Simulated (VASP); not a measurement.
A run of VASP 6.6.1 is set up as follows.

Contents of POSCAR:

```
PbO
1.0
    3.1793716484      0.0000000000      0.0000000000
    0.0000000000      3.1793716484      0.0000000000
    0.0000000000      0.0000000000      3.1793716484
Pb O
1 1
Direct
    0.0000000000      0.0000000000      0.0000000000
    0.5000000000      0.5000000000      0.5000000000
```

Contents of INCAR.step1:

```
SYSTEM = PbO
ALGO = Normal ; EDIFF = 1E-8
ENCUT = 500 ; GGA = PE
ISMEAR = 0 ; LASPH = .TRUE.
LCHARG = .FALSE. ; LREAL = .FALSE.
LWAVE = .TRUE. ; NELM = 60
PREC = Accurate ; SIGMA = 0.01
```

The input INCAR.step2:

```
SYSTEM = PbO
ALGO = Exact ; EDIFF = 1E-8
ENCUT = 500 ; GGA = PE
ISMEAR = 0 ; ISTART = 1
LASPH = .TRUE. ; LCHARG = .FALSE.
LOPTICS = .TRUE. ; LREAL = .FALSE.
LWAVE = .TRUE. ; NBANDS = 41
NELM = 1 ; PREC = Accurate
SIGMA = 0.01
```

The input INCAR.step3:

```
SYSTEM = PbO
ALGO = EVGW0 ; EDIFF = 1E-8
ENCUT = 500 ; ENCUTGW = 60
GGA = PE ; ISMEAR = 0
ISTART = 1 ; LASPH = .TRUE.
LCHARG = .FALSE. ; LREAL = .FALSE.
LWAVE = .FALSE. ; NBANDS = 41
NBANDSGW = 19 ; NELMGW = 1
NOMEGA = 48 ; PREC = Accurate
PRECFOCK = Fast ; SIGMA = 0.01
```

File KPOINTS:

```
k-points
0
G
  4 4 4
  0 0 0
```

Potentials or basis: VASP PAW PBE potentials, release 64 (Pb_d_GW, O_GW).

Command:

```bash
$ cat potpaw_PBE.64/Pb_d_GW/POTCAR potpaw_PBE.64/O_GW/POTCAR > POTCAR
$ cp INCAR.step1 INCAR
$ mpirun -np 1 vasp_std > vasp.out
$ cp INCAR.step2 INCAR
$ mpirun -np 1 vasp_std > vasp.out
$ cp INCAR.step3 INCAR
$ mpirun -np 1 vasp_std > vasp.out
```

Q: Predict the quasiparticle gap.

A: 1.19 eV.

Q: Estimate the least direct quasiparticle gap.

A: 1.49 eV.

Q: What does it give for the band gap on the k mesh, mean-field level?

A: 0.66 eV, indirect (least direct gap 0.74 eV).

Caveat: the k points lie up to 0.49 Å⁻¹ apart; screening cutoff and mesh are small and nothing is extrapolated, so the quasiparticle values aren't converged; spin-orbit coupling is left out, which moves the levels of the heavy elements. A k mesh can miss the band edges.

The VASP run behind this (2 atoms in its input) needed 64 s of wall time on one MPI rank of Intel Xeon 6975P-C. The host was shared, so the time is rough.

Refining the calculation:

There is a warning in the output of the VASP run above:

```
Automatic setting of frequency mesh for GW failed. Frequency mesh
properly not suitable for determining QP energies. Consider
increasing number of kpoints.
```

The frequency grid, with NOMEGA = 48 and OMEGAMAX left to VASP, is too coarse for a Kohn–Sham gap of 0.66 eV. The warning speaks of k-points, but it appears when OMEGAMAX/NOMEGA is more than about half the Kohn–Sham gap, and a denser frequency grid ends it on the same k mesh.

So the calculation was run again with these lines in the INCAR, all else as before:

```
NOMEGA = 112
OMEGAMAX = 30
```

The warning no longer appears. A third run, with NOMEGA = 208, tests whether that is enough.

|  | first run | second run | third run |
| --- | --- | --- | --- |
| quasiparticle gap (eV) | 1.19 | 0.61 | 0.58 |
| least direct quasiparticle gap (eV) | 1.49 | 1.38 | 1.36 |

The coarse grid made the gap 0.58 eV wider than the second run's. Refining further moves it by only 0.03 eV, so about 0.58 eV is the value to keep from these settings. The k mesh, the bands and the response cutoff are unchanged, so this says nothing about their convergence.

All runs used VASP 6.6.1, the later ones in a build with local bug fixes that don't change this comparison. The second took 64 s on one core of an Intel Xeon 6975P-C, on a shared host.
